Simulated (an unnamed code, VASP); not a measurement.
# Cross-check of Te2Pt between VASP and the unnamed code, part 2 of 2

Aim: how closely do two programs agree when they are given the same cell, functional and k mesh? The cell is taken from a series of runs on this material, whose earlier steps may have relaxed, scaled, displaced or heated it; both programs get it as it stands.

VASP 6.6.1 and the unnamed code.

So far: Starting point; VASP: zone-centre phonons, PBE.

**3. The unnamed code: zone-centre phonons, PBE**

Level of this step: the unnamed code beside VASP: Kohn-Sham DFT, plane waves, PBE (unnamed code).

The unnamed code runs on its PAW soft_1 files.

The same cell, functional, mesh and smearing now go to the unnamed code, which takes its cutoff from its data sets.

Input file input.yaml:

```yaml
crystal:
  lattice:
    - [3.9035773718, 0.0, 0.0]
    - [-1.9517886859, 3.3805971697, 0.0]
    - [0.0, 0.0, 31.0]
  atoms:
    - { symbol: Pt, position: [0.3333333333, 0.6666666667, 0.3225806452] }
    - { symbol: Te, position: [0.6666666667, 0.3333333333, 0.3724538085] }
    - { symbol: Te, position: [0.6666666667, 0.3333333333, 0.2727074818] }
  periodic: [true, true, false]
kpoints:
  mp_grid: { grid: [12, 12, 1] }
hamiltonian:
  xc: pbe
  pseudopotentials: { kind: paw, paw: { folder: soft_1 } }
scf:
  occupations: { method: methfessel_paxton, width: 0.2 }
output:
  eigenvalues: true
phonons:
  method: dfpt
```

Started as:

```sh
> dft run input.yaml --threads 4 --pin off --max-ram 16384MiB --backend cpu --events-out ev --progress --plain --runs-dir out
```

Numbers of over 12 decimals in the logs are rounded to 6 here.

What it wrote:

```text
Warning: crystal.symmetry: narrowed to the stabiliser of the run's FFT grids — unitary ops 12 → 6. A phonons.method: dfpt run fills in the rows of the dynamical matrix that it does not solve by its symmetry operations, which is exact only for operations that map its FFT grids onto themselves: filled in by any other, the frequencies could depend on the order in which like atoms are typed, or, by more than the grids' own error, on where the crystal sits among the grids' points. Excluded: 6 operations. The run can therefore solve more perturbations, solve them on more k-points, or both, and cost more. [rest of the remark cut]
Engine: dft, aarch64-unknown-linux-gnu
Pseudopotentials: kind: paw
Pseudopotential: Pt, paw, valence charge 18, recommended cutoff 420 eV (normal), soft_1/Pt.paw
Pseudopotential: Te, paw, valence charge 16, recommended cutoff 420 eV (normal), soft_1/Te.paw
Functional definition: PBE
  parameter kappa = 0.804
  parameter beta = 0.066725
  exchange = pbe_x(kappa = kappa, mu = beta*pi^2/3)
  correlation = pbe_c(beta = beta)
Crystal: 3 atoms, lattice volume = 409.089 Å³
Basis set: ecut = 420 eV, 8071 PW (Γ), exchange–correlation on 54×54×432 points (8 copies of the dense FFT grid, shifted against one another)
Bands: 30, of which v1, the nominal top of the filled ones, is band 25 counted from 1 (24 counted from 0)
Symmetry: 12 space group operations
k-points: 43 of 144 (irreducible under 2 space group operations, time reversal used)
Non-local potential: Pt, projectors of the file, l = 0: 3, l = 1: 2, l = 2: 2, l = 3: 1
Non-local potential: Te, projectors of the file, l = 0: 2, l = 1: 2, l = 2: 2, l = 3: 1
PAW form: soft (Blöchl's): semilocal exchange-correlation on the pseudo side does not see the compensation charge
PAW one-centre angular grid: Pt, 590 points (default); XC on 64 Gauss nodes
PAW one-centre angular grid: Te, 590 points (default); XC on 64 Gauss nodes
Initial density: superposition of atomic densities (neutral atoms: chi_scale 0, normalization atom)
Initial wavefunctions: pseudopotential atomic-orbital guess
Functional: x = pbe(κ = 0.804, μ = 0.219515), c = pbe(β = 0.066725)
iter 1 solved again at ethr=2.55e-3 eV; its pass at ethr=3.10e-3 eV (dr2=1.27e0 eV) is discarded
SCF iter   1: F=—  HF=-26485.301828 eV  |F-HF|=—  |Δ(HF+E_count)|=         —  Δρ=1.94e-2  dr2=1.28e0  ethr=2.55e-3  ⟨swp⟩=1.5  Hψ=10558  notcnv=0
preconditioner: auto → LDOS  [metal: Δε(μ)=0.062 eV  Ē_g=8.013 eV  σ=0.200 eV  W_gap=0.26  n_scr=48 (ndim 8)  ℏωp=8.6 eV  f_vac=0.765  D(μ)=2.52/eV (n_scr^D=10)  β→1.0]
SCF iter   2: F=—  HF=-26485.075472 eV  |F-HF|=—  |Δ(HF+E_count)|=   2.26e-1  S|Δr|=    0.00e0  Δρ=7.22e-3  dr2=2.27e-1  ethr=2.55e-3  ⟨swp⟩=4.0  Hψ=3337  notcnv=0
SCF iter   3: F=—  HF=-26485.014324 eV  |F-HF|=—  |Δ(HF+E_count)|=   6.11e-2  S|Δr|=    0.00e0  Δρ=2.54e-3  dr2=3.53e-2  ethr=4.54e-4  ⟨swp⟩=3.0  Hψ=3343  notcnv=0  defer=2
SCF iter   4: F=—  HF=-26485.006039 eV  |F-HF|=—  |Δ(HF+E_count)|=   8.28e-3  S|Δr|=    0.00e0  Δρ=6.67e-4  dr2=2.17e-3  ethr=7.06e-5  ⟨swp⟩=3.0  Hψ=2685  notcnv=0  defer=2
SCF iter   5: F=—  HF=-26485.005826 eV  |F-HF|=—  |Δ(HF+E_count)|=   2.13e-4  S|Δr|=    0.00e0  Δρ=1.70e-4  dr2=1.87e-4  ethr=4.34e-6  ⟨swp⟩=3.1  Hψ=2751  notcnv=0  defer=2
SCF iter   6: F=—  HF=-26485.005962 eV  |F-HF|=—  |Δ(HF+E_count)|=   1.35e-4  S|Δr|=    0.00e0  Δρ=2.99e-5  dr2=6.81e-6  ethr=3.73e-7  ⟨swp⟩=3.1  Hψ=2244  notcnv=0  defer=2
SCF iter   7: F=—  HF=-26485.005957 eV  |F-HF|=—  |Δ(HF+E_count)|=   4.82e-6  S|Δr|=    0.00e0  Δρ=9.85e-6  dr2=1.81e-6  ethr=1.36e-8  ⟨swp⟩=3.3  Hψ=2933  notcnv=0  defer=2
SCF iter   8: F=—  HF=-26485.006065 eV  |F-HF|=—  |Δ(HF+E_count)|=   1.08e-4  S|Δr|=    0.00e0  Δρ=3.98e-6  dr2=2.22e-7  ethr=3.61e-9  ⟨swp⟩=3.7  Hψ=2756  notcnv=0  defer=2
SCF iter   9: F=—  HF=-26485.006065 eV  |F-HF|=—  |Δ(HF+E_count)|=   1.90e-7  S|Δr|=    0.00e0  Δρ=1.02e-6  dr2=6.01e-9  ethr=4.45e-10  ⟨swp⟩=3.5  Hψ=2590  notcnv=0  defer=2
SCF iter  10: F=—  HF=-26485.006065 eV  |F-HF|=—  |Δ(HF+E_count)|=   2.65e-8  S|Δr|=    0.00e0  Δρ=2.20e-7  dr2=3.09e-10  ethr=1.20e-11  ⟨swp⟩=3.1  Hψ=2678  notcnv=0  defer=2
SCF iter  11: F=—  HF=-26485.006065 eV  |F-HF|=—  |Δ(HF+E_count)|=   1.59e-9  S|Δr|=    0.00e0  Δρ=5.49e-8  dr2=1.27e-11  ethr=1.00e-12  ⟨swp⟩=3.3  Hψ=2674  notcnv=0  defer=2
SCF iter  12: F=-26485.006065 eV  HF=-26485.006065 eV  |F-HF|=2.07e-10  |Δ(HF+E_count)|=  8.62e-10  S|Δr|=    0.00e0  Δρ=1.56e-8  dr2=2.28e-12  ethr=1.00e-12  ⟨swp⟩=15.7  Hψ=9642  notcnv=0
SCF 1 converged in 12 iterations: F = -26485.006065 eV  dr2 = 2.28e-12
  greatest PAW one-centre occupation: 1.000 electrons in one spin orbital (limit 2), on the Pt atom at site 0 (counted from 0), in its partial waves of l = 0
DFPT response loops at Γ: preconditioner auto → none (partly filled bands, converged f_vac=0.767); β = 0.50; Broyden in place of MSR1
SCF converged after 12 iterations
Stability not checked: this state was not tested for a lower state beside it, because cold or Methfessel-Paxton smearing, or corrected tetrahedra, fill the levels in a way that the test cannot read (fill_not_monotonic; see scf.lower_state_search)
Free energy (F): -26485.006065 eV
Harris-Foulkes:  -26485.006065 eV  (|F-HF|=2.07e-10)
Internal energy: -26485.001978 eV  (E = F + TS)
E sigma→0 (E₀):  -26485.005043 eV
Entropy (-TS):   -0.004087 eV (-1.362 meV/atom)
Fermi energy:    -4.065898 eV
Step filling:    the computed levels leave a gap of 0.0891 eV = 0.4 smearing widths at the electron count; against every level under it full and every level over it empty, smearing changes F+E_penalty+E_count by +0.247 meV and its σ→0 estimate by +1.269 meV
--- Per-component energies (eV) ---
  E_band       = -1585.713334
  E_kinetic    = 940.770899
  E_local      = -111808.469688  (includes V_loc(G=0)·N_el)
  E_nonlocal   = 333.844501
  E_hartree    = 55264.304574
  E_xc         = -476.620057
  E_vxc        = -474.217347  (∫ρ·V_xc dr)
  E_paw        = -18824.584316  (= ΣΔE_a)
  E_vpaw       = -1106.252024  (= ΣTr[D̂ρ^β])
  E_aug_tail   = 0.001270  (compensation charges beyond the density's cutoff)
  E_ewald      = 48085.750839
  E_smearing   = -0.004087  (= −TS)
  E_closure    = 0.000000  (closes the sum)
  Σ components = -26485.006065   (vs F -26485.006065, Δ=0.00e0)
--- Band table (eV; the first three rows and the last of 43) ---
  k-point 0: bands = [... 21 lower, -6.7709, -5.3301, -3.2402, -3.2402, -3.2047, -3.2047, -1.5842 (-1.5842°), -0.4838, ... 1 higher]
  k-point 1: bands = [... 21 lower, -6.8279, -5.2469, -3.7325, -3.5521, -3.4339, -3.1711, -1.1364 (-1.1365°), -0.3728, ... 1 higher]
  k-point 2: bands = [... 21 lower, -7.0068, -5.1804, -4.5220, -4.0945, -3.9125, -3.0864, -0.6031 (-0.6033°), -0.1285, ... 1 higher]
  k-point 42: bands = [... 21 lower, -7.5243, -6.8088, -6.6498, -5.4098, -3.9540, -2.8480, -0.8926, 0.6385, ... 1 higher]
  ° read free of the cell's end (the report's vacuum.weakly_bound_levels)
--- Phonons (Γ-DFPT): 6 representative perturbations + reference, on 43 of 144 k-points (Σ response iterations 31) ---
  ASR residual: 1.573e-4 → 0.000e0 eV/Å²; symmetrization residual: 7.255e-5 eV/Å²
  The last average, over the group as it would stand without the narrowing to the FFT grids, took up to 2.359e-6 eV/Å² of the zone centre's force constants
  ASR residual per site (eV/Å²): 1.57e-4 9.41e-5 8.90e-5
  Γ frequencies (cm⁻¹): 0.00 0.00 0.00 88.60 88.60 114.29 114.29 114.53 155.70
  non-analytic LO–TO correction: not included (Born effective charges unavailable; polar crystals: no LO–TO splitting at Γ)
```

Elapsed: 2.7 min, on 4 threads of Arm Neoverse V1, shared host; peak memory 1.9 GiB.

Reading the cycles: dr2 is the Hartree energy of the density residual (eV), the measure of convergence; HF is the Harris–Foulkes estimate of the energy, which meets the free energy F at convergence.

**4. Side by side**

Known differences besides the potentials themselves: the unnamed code cuts the interaction across the vacuum, VASP repeats the sheet with a dipole correction (LDIPOL); the data sets hold 50 valence electrons in the unnamed code (on its PAW soft_1 files) and 22 in VASP; the cutoff is 420 eV in the unnamed code and 500 eV in VASP. Total energies have different zeros and are not compared.

The two programs side by side:

| quantity | unnamed code | VASP | difference |
| --- | --- | --- | --- |
| optical mode 1 to 2 (cm⁻¹) | 88.6 | 88.4 | +0.25 % |
| optical mode 3 to 4 (cm⁻¹) | 114.3 | 114.4 | -0.06 % |
| optical mode 5 (cm⁻¹) | 114.5 | 114.4 | +0.09 % |
| optical mode 6 (cm⁻¹) | 155.7 | 156.4 | -0.43 % |

Modes are paired by rising frequency, not by their patterns, so a pair may set unlike modes beside each other; they are those without the splitting of longitudinal modes. Where the cell holds vacuum, a pressure given here is an average over it and none of the material.

**5. Outcome**

```
r.m.s. difference of the optical zone-centre modes, each program's sorted by frequency (zone-centre phonons, PBE) : 0.31 cm⁻¹
```

**Reading.** The r.m.s. difference of the optical zone-centre modes, each program's sorted by frequency is 0.31 cm⁻¹ (zone-centre phonons, PBE). The data sets hold unlike numbers of valence electrons (50 in the unnamed code and 22 in VASP), so part of the differences may come from the potentials. What causes the difference of the zone-centre phonons, PBE pair stays open here. 1 further pair of this series is not shown here. Such differences can come from data sets, numerical settings and the points named under the comparisons, not from the functional's error against experiment.

**Correction: the dipole correction in a response run**

The run discussed here is shown in an earlier part, not in this one.

The input of VASP's phonon run of Te2Pt at PBE with ENCUT = 500 combines linear response (IBRION = 8) with the dipole correction (LDIPOL). VASP doesn't warn of that, but in this version the combination can spoil the modes that move atoms along the normal. The modes show it: a free slab can be moved in any direction at no cost, so three of them must be zero, yet only two lie within 10 cm⁻¹ of zero.

The rerun leaves the dipole correction out. Changes to INCAR:

```diff
-LDIPOL = .TRUE.
-IDIPOL = 3
-DIPOL = 0.5 0.5 0.323
-LVHAR = .TRUE.
-KPAR = 2
+KPAR = 4
```

KPAR shares the k points among the ranks. The runs side by side:

| run | LDIPOL |
| --- | --- |
| first run | on |
| rerun | off |
| finite displacements | on |

The modes in cm⁻¹, with imaginary ones negative and each column sorted, so that a row need not be the same vibration throughout:

| no. | first run | rerun | finite displacements | unnamed code, unchanged |
| --- | --- | --- | --- | --- |
| 1 | -14.8 | 0.0 | 0.0 | 0.0 |
| 2 | 0.0 | 0.0 | 0.0 | 0.0 |
| 3 | 0.0 | 0.0 | 0.0 | 0.0 |
| 4 | 88.4 | 88.4 | 88.4 | 88.6 |
| 5 | 88.4 | 88.4 | 88.4 | 88.6 |
| 6 | 114.4 | 114.0 | 114.0 | 114.3 |
| 7 | 114.4 | 114.4 | 114.6 | 114.3 |
| 8 | 114.4 | 114.4 | 114.6 | 114.5 |
| 9 | 156.4 | 156.4 | 156.3 | 155.7 |

Finite displacements (IBRION = 6) are an independent check, and do work with the dipole correction. Row by row, the rerun and that check differ by at most 0.2 cm⁻¹. The first run was on 2 MPI ranks of Intel Xeon Platinum 8488C (Sapphire Rapids), shared host. The new runs used another build of VASP 6.6.1, on 4 MPI ranks of AMD EPYC (Zen 3) in a virtual machine, shared host.

Row by row, the first run and the rerun differ most at no. 1 (-14.8 against 0.0 cm⁻¹). Row by row, the rerun and the unnamed code differ by at most 0.7 cm⁻¹. The new values replace the first ones. The other numbers above are still those of the first settings.

[Lines on the potential files, build, host, timing and source positions are cut from VASP's logs without a mark.]

[Logs are printed without paths, hosts, clocks, repeated set-up lines and the standing remarks that a program may print on its own settings, such as how far it seeks lower states.]

[Hosts, paths, dates, database ids (printed as entryN), source tags and the programs' standing remarks are cut or masked in the printed files.]

[VASP runs that did not converge can be left out without a line of their own.]
